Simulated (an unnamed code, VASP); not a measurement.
**GeCl: VASP beside the unnamed code**

Wanted: the spread between two codes on one cell, functional and k mesh. Of the first pair: The structure shown is the start of the unnamed-code relaxation below; VASP solves that cell, so the two are compared at the walk's first step.

Program: the unnamed code. Level of theory: plane waves, with VASP 6.6.1 beside it; PBEsol. Results are calculated unless marked as measured.

**1. Set-up**

The cell holds 4 atoms: 2 Cl and 2 Ge. Cell: a = 4.002 Å, b = 4.002 Å, c = 34.234 Å, α = 90.0°, β = 90.0°, γ = 120.0°. Vacuum lies along c. The height across the vacuum is the one that the program set for its solve, not the one typed.

**2. The unnamed code: relaxation, PBEsol**

The unnamed code runs on its PAW soft_1 files.

The two programs are compared at the cell with which this relaxation starts, whose forces are those of its first step.

Input file input.yaml:

```yaml
crystal:
  lattice:
    - [4.00222, 0.0, 0.0]
    - [-2.00111, 3.46603, 0.0]
    - [0.0, 0.0, 18.21695]
  atoms:
    - { symbol: Cl, position: [0.0, 0.0, 0.356811] }
    - { symbol: Cl, position: [0.333333, 0.666667, 0.643189] }
    - { symbol: Ge, position: [0.0, 0.0, 0.477577] }
    - { symbol: Ge, position: [0.333333, 0.666667, 0.522423] }
  periodic: [true, true, false]
kpoints:
  mp_grid: { grid: [6, 6, 1] }
hamiltonian:
  xc: pbesol
  pseudopotentials: { kind: paw, paw: { folder: soft_1 }, xc_functional: pbe }
scf:
  occupations: { method: gaussian, width: 0.1 }
output:
  forces: true
  stress: true
  eigenvalues: true
relax:
  adjacent_minimum: "off"
  f_tol: 0.05
  max_steps: 80
  cell: { stress_2d_tol: 0.02 }
```

Started as:

```console
dft run input.yaml --threads 4 --pin off --max-ram 16384MiB --backend cpu --events-out ev --progress --plain --runs-dir out
```

Some long numbers in the logs are rounded to 6 decimals here.

What it wrote:

```text
Warning: crystal.periodic: the lattice vector that does not repeat stood 0.000° off the slab's normal, 18.217 Å along it as the deck builds it. The run solves the slab on a vector along the normal, 34.234 Å long, with every atom where it was (on the deck's vector they left 13.00 Å outside them, and the widest stretch free of ions among them is 2.20 Å). A fractional position that the run reports is one of the run's ce [...]
[...]
SCF iter   1: F=—  HF=-10630.669643 eV  |F-HF|=—  |Δ(HF+E_count)|=         —  Δρ=1.34e-4  dr2=6.51e-5  ethr=1.50e-7  ⟨swp⟩=5.0  Hψ=1326  notcnv=0
preconditioner: auto → LDOS  [insulator: Δε(μ)=0.199 eV  Ē_g=10.314 eV  σ=0.100 eV  W_gap=0.83  n_scr=48 (ndim 8)  ℏωp=7.8 eV  f_vac=0.764  D(μ)=0.32/eV (n_scr^D=2)  ε∞_Penn≈1.6  β→1.0]
SCF iter   2: F=—  HF=-10630.669602 eV  |F-HF|=—  |Δ(HF+E_count)|=   4.11e-5  Δρ=3.95e-5  dr2=1.03e-5  ethr=1.50e-7  ⟨swp⟩=2.0  Hψ=259  notcnv=0
SCF iter   3: F=—  HF=-10630.669641 eV  |F-HF|=—  |Δ(HF+E_count)|=   3.90e-5  Δρ=2.28e-5  dr2=5.97e-6  ethr=2.45e-8  ⟨swp⟩=3.1  Hψ=305  notcnv=0
SCF iter   4: F=—  HF=-10630.669639 eV  |F-HF|=—  |Δ(HF+E_count)|=   1.59e-6  Δρ=6.73e-6  dr2=2.99e-7  ethr=1.42e-8  ⟨swp⟩=2.9  Hψ=259  notcnv=0
SCF iter   5: F=-10630.669639 eV  HF=-10630.669639 eV  |F-HF|=1.22e-8  |Δ(HF+E_count)|=   9.13e-8  Δρ=1.02e-6  dr2=1.06e-8  ethr=6.31e-11  ⟨swp⟩=9.4  Hψ=1248  notcnv=0
SCF 5 converged in 5 iterations: F = -10630.669639 eV  dr2 = 1.06e-8
relax step   5: F+E_penalty+E_count = -10630.66963924 eV  Δ(F+E_penalty+E_count) = -3.893e-4 eV  max|allowed force component| = 1.258e-2 eV/Å  Δτ_max = 0.0022 Å  P = +0.036 N/m  Ω = 503.303 Å³  energy of the carried Pulay correction = -7.422e-4 eV  fix = [c, alpha, beta]  reactions: c +0.000 N/m  (5 SCF iters, dr2 threshold 2.65e-8 eV, accepted)
[...]
relax step   6: F+E_penalty+E_count = -10630.66966562 eV  Δ(F+E_penalty+E_count) = -2.637e-5 eV  max|allowed force component| = 1.906e-3 eV/Å  Δτ_max = 0.0013 Å  P = +0.009 N/m  Ω = 504.146 Å³  energy of the carried Pulay correction = -7.636e-4 eV  fix = [c, alpha, beta]  reactions: c +0.000 N/m  (6 SCF iters, dr2 threshold 1.43e-9 eV, accepted)
[...]
relax step   7: F+E_penalty+E_count = -10630.67065673 eV  Δ(F+E_penalty+E_count) = -9.911e-4 eV  max|allowed force component| = 1.279e-3 eV/Å  Δτ_max = 0.0000 Å  P = +0.017 N/m  Ω = 504.146 Å³  fix = [c, alpha, beta]  reactions: c +0.000 N/m  stress off target by 1.73e-2 N/m on what of the cell is left free  SCF on the basis re-selected at this cell (its energy is not comparable with the rows above)  (7 SCF iters)
basis re-selected at this cell: Δ(F+E_penalty+E_count) = -9.911e-4 eV, ΔP = +0.008 N/m vs the last step (what re-selecting the basis moved, of the pressure what is left beyond the Pulay correction that the steps carried, after the strain that the cell walked since its last selection, with what the two solves' SCF thresholds leave and, on support functions, any second-order correction that the steps lacked; it is no measure of the basis error at this ecutwfc). The dense FFT grid was sized anew with the basis: this SCF ran on 30×30×240 points, the steps before it on 27×27×240, so part of this shift can come from that change (see relax.cell in the input reference). [rest of the remark cut]
SCF converged after 7 iterations
Free energy (F): -10630.670657 eV
Harris-Foulkes:  -10630.670657 eV  (|F-HF|=1.29e-9)
Internal energy: -10630.668812 eV  (E = F + TS)
E sigma→0 (E₀):  -10630.669735 eV
Entropy (-TS):   -0.001844 eV (-0.461 meV/atom)
Fermi energy:    -5.995484 eV
--- Per-component energies (eV) ---
  E_band       = -879.573846
  E_kinetic    = 488.556462
  E_local      = -79257.246112  (includes V_loc(G=0)·N_el)
  E_nonlocal   = 502.935729
  E_hartree    = 39168.143676
  E_xc         = -352.916299
  E_vxc        = -359.542238  (∫ρ·V_xc dr)
  E_paw        = -5228.573261  (= ΣΔE_a)
  E_vpaw       = -590.565340  (= ΣTr[D̂ρ^β])
  E_aug_tail   = 0.000252  (compensation charges beyond the density's cutoff)
  E_ewald      = 34046.438001
  E_core_change = 1.992740  (= ΣΔE_core)
  E_smearing   = -0.001844  (= −TS)
  E_closure    = -0.000000  (closes the sum)
  Σ components = -10630.670657   (vs F -10630.670657, Δ=0.00e0)
--- Forces (eV/Å), atoms counted from 1 ---
  atom   1  Cl     0.00000000    -0.00000000    -0.00095537
  atom   2  Cl    -0.00000000     0.00000000     0.00095537
  atom   3  Ge     0.00000000    -0.00000000     0.00127916
  atom   4  Ge     0.00000000     0.00000000    -0.00127916
  max |Σ_I F_I| component: 1.45e-19 eV/Å
--- 2D stress c σ (N/m, compression-positive) ---
        0.017314       0.000000      -0.000000
        0.000000       0.017314      -0.000000
       -0.000000      -0.000000       0.000000
  P = ½ c Tr σ = 0.0173 N/m
--- Band table (eV; the first three rows and the last of 7) ---
  k-point 0: bands = ["-30.7593", "-30.7507", "-30.7507", "-30.7113", "-30.7113", "-30.6970", "-30.5597", "-30.5597", "-30.5281", "-30.5281", "-21.3863", "-21.1784", "-16.8232", "-12.0258", "-9.6571", "-8.6733", "-8.6733", "-8.3046", "-8.3046", "-6.1021", "-6.1021", "-5.9164", "-4.0522", "-2.3553", "-2.3553", "-0.7174"]
  k-point 1: bands = ["-30.7697", "-30.7645", "-30.7595", "-30.7011", "-30.6999", "-30.6713", "-30.5807", "-30.5783", "-30.5189", "-30.5096", "-21.3339", "-21.1541", "-16.5916", "-12.1522", "-9.7356", "-9.4386", "-8.8426", "-8.5002", "-8.3449", "-7.6144", "-6.4411", "-4.3314", "-3.8023", "-2.1484", "-1.4330", "-0.3636"]
  k-point 2: bands = ["-30.7845", "-30.7765", "-30.7690", "-30.6898", "-30.6865", "-30.6301", "-30.6086", "-30.5979", "-30.5170", "-30.4888", "-21.2217", "-21.1103", "-15.9235", "-12.9223", "-10.3971", "-9.8888", "-9.1582", "-8.7993", "-8.4352", "-8.3858", "-6.8704", "-4.5223", "-3.2688", "-1.4136", "0.2057", "0.4327"]
  k-point 6: bands = ["-30.7933", "-30.7844", "-30.7844", "-30.6767", "-30.6289", "-30.6289", "-30.6197", "-30.5879", "-30.5879", "-30.4530", "-21.1070", "-21.1070", "-14.4764", "-14.4764", "-10.4309", "-10.1367", "-10.1367", "-8.9617", "-8.5633", "-8.5633", "-7.8456", "-2.3466", "-2.3466", "-0.5767", "-0.4014", "-0.4014"]
--- Relaxed structure (6 steps of the walk, 6 accepted, 1 SCFs on fresh bases) ---
  F+E_penalty+E_count = -10630.67065673 eV   max|allowed force component| = 1.279e-3 eV/Å   (the final SCF, on the basis selected at the relaxed cell)
  cell:  # Å, volume = 504.1461 Å³
    - [4.123679, 0.0, 0]
    - [-2.061840, 3.571211, 0]
    - [0, 0, 34.233867]
  atoms:
    - { symbol: Cl, position: [-3.048169678530063e-17, -3.2381513708160266e-17, 0.192872] }
    - { symbol: Cl, position: [0.333333, 0.666667, 0.339261] }
    - { symbol: Ge, position: [-3.114342061025009e-17, -3.2381513708160266e-17, 0.256090] }
    - { symbol: Ge, position: [0.333333, 0.666667, 0.276043] }
```

The job ended after 14 s (4 threads of Arm Neoverse V1, shared host; peak memory 0.82 GiB).

**3. VASP: single point, PBEsol, start cell, pair 1**

The same cell, functional, mesh and smearing now go to VASP, with its own data sets.

Lines of VASP's logs that name or quote its potential files are left out.

Input file INCAR:

```
SYSTEM = GeCl
PREC = Accurate
ENCUT = 410
EDIFF = 1E-06
NELM = 120
ISMEAR = 0
SIGMA = 0.1
LREAL = .FALSE.
ALGO = Normal
GGA = PS
NBANDS = 27
LORBIT = 11
LWAVE = .FALSE.
LCHARG = .FALSE.
ISIF = 2
LDIPOL = .TRUE.
IDIPOL = 3
DIPOL = 0.5 0.5 0.266
LVHAR = .TRUE.
LASPH = .TRUE.
GGA_COMPAT = .FALSE.
EFERMI = MIDGAP
NELMDL = -8
KPAR = 2
```

Input file POSCAR:

```
GeCl
1.0
    4.0022230000      0.0000000000      0.0000000000
   -2.0011120000      3.4660270000      0.0000000000
    0.0000000000      0.0000000000     34.2338670000
Cl Ge
2 2
Direct
    0.0000000000      0.0000000000      0.1898706915
    0.3333334647      0.6666667628      0.3422617141
    0.0000000000      0.0000000000      0.2541341882
    0.3333334647      0.6666667628      0.2779982174
```

Input file KPOINTS:

```
Automatic mesh
0
Gamma
6 6 1
0 0 0
```

The projector-augmented-wave data sets are Cl and Ge_d (PBE family, release 64).

Started as:

```console
mpirun -np 2 vasp_std
```

What it wrote:

```text
[banner, memory and clock lines left out]
running    2 mpi-ranks, on    1 nodes
 distrk:  each k-point on    1 cores,    2 groups
 distr:  one band on    1 cores,    1 groups

 POSCAR found type information on POSCAR ClGe
 POSCAR found :  2 types and       4 ions
|                                                                             |
|               ----> ADVICE to this user running VASP <----                  |
|                                                                             |
|     You enforced a specific xc type in the INCAR file but a different       |
|     [... a line on the potential file left out ...]
|     I HOPE YOU KNOW WHAT YOU ARE DOING!                                     |
|                                                                             |

 LDA part: xc-table for (Slater+PW92), standard interpolation
 POSCAR, INCAR and KPOINTS ok, starting setup
 FFT: planning ... GRIDC
 FFT: planning ... GRID_SOFT
 FFT: planning ... GRID
 WAVECAR not read
 entering main loop
       N       E                     dE             d eps       ncg     rms          rms(c)
DAV:   1     0.320186137685E+03    0.32019E+03   -0.17257E+04   434   0.132E+03
DAV:   2     0.387783266292E+02   -0.28141E+03   -0.27666E+03   525   0.283E+02
DAV:   3    -0.139797709402E+02   -0.52758E+02   -0.52272E+02   496   0.137E+02
DAV:   4    -0.160709545471E+02   -0.20912E+01   -0.20863E+01   473   0.362E+01
DAV:   5    -0.161602898691E+02   -0.89335E-01   -0.89320E-01   569   0.774E+00
DAV:   6    -0.161618529502E+02   -0.15631E-02   -0.15630E-02   588   0.787E-01
DAV:   7    -0.161618983324E+02   -0.45382E-04   -0.45382E-04   585   0.124E-01
DAV:   8    -0.161619010272E+02   -0.26948E-05   -0.26947E-05   596   0.281E-02    0.777E+00
DAV:   9    -0.158839400501E+02    0.27796E+00   -0.32018E-01   529   0.563E+00    0.499E+00
DAV:  10    -0.158293707441E+02    0.54569E-01   -0.30716E-01   516   0.402E+00    0.704E-01
DAV:  11    -0.158239555533E+02    0.54152E-02   -0.56065E-02   526   0.257E+00    0.250E-01
DAV:  12    -0.158243594132E+02   -0.40386E-03   -0.44096E-03   483   0.519E-01    0.942E-02
DAV:  13    -0.158244563110E+02   -0.96898E-04   -0.52186E-04   545   0.153E-01    0.500E-02
DAV:  14    -0.158245981207E+02   -0.14181E-03   -0.12843E-04   477   0.652E-02    0.139E-02
[...]
DAV:  18    -0.158248731236E+02   -0.87912E-04   -0.38824E-06   378   0.706E-03    0.230E-03
DAV:  19    -0.158249112966E+02   -0.38173E-04   -0.32156E-06   378   0.565E-03    0.142E-03
DAV:  20    -0.158249208403E+02   -0.95437E-05   -0.12570E-07   372   0.214E-03    0.757E-04
DAV:  21    -0.158249281329E+02   -0.72927E-05   -0.77888E-08   311   0.144E-03    0.342E-04
DAV:  22    -0.158249351110E+02   -0.69780E-05   -0.19540E-07   325   0.166E-03    0.340E-04
DAV:  23    -0.158249377602E+02   -0.26493E-05   -0.64908E-08   344   0.111E-03    0.280E-04
DAV:  24    -0.158249388639E+02   -0.11036E-05   -0.28846E-08   309   0.816E-04    0.162E-04
DAV:  25    -0.158249391542E+02   -0.29038E-06   -0.33041E-09   259   0.479E-04
   1 F= -.15824939E+02 E0= -.15824939E+02  d E =-.654372E-08
```

Parts of OUTCAR (step 3):

```text
ion  position               nearest neighbor table
   1  0.000  0.000  0.190-   3 2.20
   2  0.333  0.667  0.342-   4 2.20
   3  0.000  0.000  0.254-   1 2.20   4 2.45   4 2.45   4 2.45
   4  0.333  0.667  0.278-   2 2.20   3 2.45   3 2.45   3 2.45

  LATTYP: Found a hexagonal cell.
 ALAT       =     4.0022230000
 C/A-ratio  =     8.5537130240

 Subroutine GETGRP returns: Found 12 space group operations
 (whereof  6 operations were pure point group operations)

The static configuration has the point symmetry C_3v.
 The point group associated with its full space group is D_3d.

 Found      7 irreducible k-points:

   k-points           NKPTS =      7   k-points in BZ     NKDIM =      7   number of bands    NBANDS=     27

   dimension x,y,z NGX =    28 NGY =   28 NGZ =  240
   dimension x,y,z NGXF=    56 NGYF=   56 NGZF=  480

   ENCUT  =  410.0 eV  30.13 Ry    5.49 a.u.   6.61  6.61 56.52*2*pi/ulx,y,z

   NELECT =      42.0000    total number of electrons

 k-points in reciprocal lattice and weights: Automatic mesh
   0.00000000  0.00000000  0.00000000       0.028
   0.16666667  0.00000000  0.00000000       0.167
   0.33333333  0.00000000  0.00000000       0.167
   0.50000000  0.00000000  0.00000000       0.083
   0.16666667  0.16666667  0.00000000       0.167
   0.33333333  0.16666667  0.00000000       0.333
   0.33333333  0.33333333  0.00000000       0.056

 dipolmoment           0.000000      0.000000      0.000006 electrons x Angstroem

 average (electrostatic) potential at core
       1 -99.7211       2 -99.7211       3 -83.1399       4 -83.1399

 E-fermi :  -3.7235

 k-point     1 :       0.0000    0.0000    0.0000
  band No.  band energies     occupation
    ...
     17      -6.6314      2.00000
     18      -6.3615      2.00000
     19      -6.3615      2.00000
     20      -4.0944      2.00000
     21      -4.0944      2.00000
     22      -3.3617      0.00000
     23      -2.7326      0.00000
     24      -0.2981      0.00000
     25      -0.2981      0.00000
     26       1.0674      0.00000
    ...

 k-point     2 :       0.1667    0.0000    0.0000
  band No.  band energies     occupation
    ...
     17      -6.7975      2.00000
     18      -6.6391      2.00000
     19      -6.4154      2.00000
     20      -5.7467      2.00000
     21      -4.5101      2.00000
     22      -2.5605      0.00000
     23      -1.9246      0.00000
     24       0.0228      0.00000
     25       0.6588      0.00000
     26       1.3745      0.00000
    ...

 k-point     3 :       0.3333    0.0000    0.0000
  band No.  band energies     occupation
    ...
     17      -7.1169      2.00000
     18      -7.0718      2.00000
     19      -6.6789      2.00000
     20      -6.5294      2.00000
     21      -5.0261      2.00000
     22      -2.5230      0.00000
     23      -1.8723      0.00000
     24       0.1534      0.00000
     25       2.1042      0.00000
     26       2.5800      0.00000
    ...

  Total        0.9803710      0.9803712     -3.9265414     -0.0000001      0.0000000     -0.0000000
  in kB        3.3075916      3.3075920    -13.2474285     -0.0000005      0.0000000     -0.0000000
  external PRESSURE =      -2.2107483 kB  Pullay stress =       0.0000000 kB

  energy-cutoff  :      410.00
  volume of cell :      474.89
      direct lattice vectors                 reciprocal lattice vectors
     4.002223000  0.000000000  0.000000000     0.249861140  0.144257424  0.000000000
    -2.001112000  3.466027000  0.000000000     0.000000000  0.288514775  0.000000000
     0.000000000  0.000000000 34.233867000     0.000000000  0.000000000  0.029210840

 POSITION                                       TOTAL-FORCE (eV/Angst)
 -----------------------------------------------------------------------------------
      0.00000      0.00000      6.50001         0.000000     -0.000000      0.734160
      0.00000      2.31068     11.71694        -0.000000     -0.000000     -0.734160
      0.00000      0.00000      8.70000        -0.000000     -0.000000     -0.056227
      0.00000      2.31068      9.51695         0.000000      0.000000      0.056227
 -----------------------------------------------------------------------------------
    total drift:                               -0.000537     -0.000530      0.000132

  FREE ENERGIE OF THE ION-ELECTRON SYSTEM (eV)
  ---------------------------------------------------
  free  energy   TOTEN  =       -15.8249391542 eV

  energy  without entropy=      -15.8249391477  energy(sigma->0) =      -15.82493915

 vacuum level on the upper side and lower side of the slab         1.762         1.762

 total charge
# of ion       s       p       d       tot
------------------------------------------
    1        1.599   3.449   0.000   5.048
    2        1.599   3.449   0.000   5.048
    3        1.121   1.208  10.062  12.391
    4        1.121   1.208  10.062  12.391
--------------------------------------------------
tot          5.440   9.314  20.124  34.878

[... 3 further parts left out ...]
```

The gap is read on the k-mesh alone, so it is an upper bound where the band edges lie off the mesh. The PAW data sets were made with PBE, which is usual practice but a small mismatch for other functionals.

**4. Differences**

Known differences besides the potentials themselves: the unnamed code cuts the interaction across the vacuum, VASP repeats the sheet with a dipole correction (LDIPOL); the unnamed code makes its cores anew for this functional, VASP keeps those of its PBE data sets; the unnamed code takes its cutoff from its data sets, VASP runs at 410 eV. Total energies have different zeros and are not compared.

Forces (eV/Å; atoms numbered as in POSCAR):

```tsv
atom	unnamed code x, y, z	VASP x, y, z
Cl1	0.000, 0.000, 0.702	0.000, 0.000, 0.734
Cl2	0.000, 0.000, -0.702	0.000, 0.000, -0.734
Ge3	0.000, 0.000, -0.033	0.000, 0.000, -0.056
Ge4	0.000, 0.000, 0.033	0.000, 0.000, 0.056
```

The forces differ by 16 meV/Å r.m.s., which is 5.4 % of the r.m.s. force of 0.301 eV/Å (both taken over all components). Where the cell holds vacuum, a pressure given here is an average over it and none of the material.

**5. The unnamed code: relaxation, PBEsol**

This run makes the geometry at which the two programs are then compared.

The structure compared here is the end of the unnamed-code relaxation.

Input file input.yaml:

```yaml
crystal:
  lattice:
    - [4.1236794648, 0.0, 0.0]
    - [-2.0618397324, 3.5712111736, 0.0]
    - [0.0, 0.0, 34.2338674142]
  atoms:
    - { symbol: Cl, position: [0.0, 0.0, 0.192871501] }
    - { symbol: Cl, position: [0.3333333333, 0.6666666667, 0.3392608982] }
    - { symbol: Ge, position: [0.0, 0.0, 0.2560897933] }
    - { symbol: Ge, position: [0.3333333333, 0.6666666667, 0.2760426059] }
  periodic: [true, true, false]
kpoints:
  mp_grid: { grid: [9, 9, 1] }
hamiltonian:
  xc: pbesol
  pseudopotentials: { kind: paw, paw: { folder: soft_1 }, xc_functional: pbe }
scf:
  occupations: { method: gaussian, width: 0.01 }
output:
  forces: true
  stress: true
  eigenvalues: true
  write_density: true
  write_potential: true
  elf: true
  volumetric_format: npy
relax:
  adjacent_minimum: "off"
  f_tol: 0.005
  max_steps: 80
  cell: { stress_2d_tol: 0.02 }
```

Started as:

```console
dft run input.yaml --threads 4 --pin off --max-ram 16384MiB --backend cpu --events-out ev --progress --plain --runs-dir out
```

What it wrote:

```text
[...]
Crystal: 4 atoms, lattice volume = 504.146 Å³
Basis set: ecut = 420 eV, 9751 PW (Γ), exchange–correlation on 60×60×480 points (8 copies of the dense FFT grid, shifted against one another)
Bands: 26, of which v1, the nominal top of the filled ones, is band 21 counted from 1 (20 counted from 0)
Symmetry: 12 space group operations
[...]
k-points: 12 of 81
[...]
cell:  # Å, volume = 504.1677 Å³
    - [4.123768, 0.0, 0]
    - [-2.061884, 3.571288, 0]
    - [0, 0, 34.2338674142]
  atoms:
    - { symbol: Cl, position: [9.205165550573486e-18, -5.0898562817076705e-17, 0.192834] }
    - { symbol: Cl, position: [0.333333, 0.666667, 0.339299] }
    - { symbol: Ge, position: [9.206882093562323e-18, -5.089807237622275e-17, 0.256054] }
    - { symbol: Ge, position: [0.333333, 0.666667, 0.276079] }
[key lines of the parts left out:]
SCF converged after 9 iterations
Free energy (F): -10630.694165 eV
Fermi energy:    -6.007005 eV
P = ½ c Tr σ = 0.0061 N/m
```

The job ended after 12 s (4 threads of Arm Neoverse V1, shared host; peak memory 0.88 GiB).

(Part 1 of 2 ends here.)

[Lines on the potential files, build, host, timing and source positions are cut from VASP's logs without a mark.]

[Logs are printed without paths, hosts, clocks, repeated set-up lines and the standing remarks that a program may print on its own settings, such as how far it seeks lower states.]

[Hosts, paths, dates, database ids (printed as entryN), source tags and the programs' standing remarks are cut or masked in the printed files.]

[VASP runs that did not converge can be left out without a line of their own.]
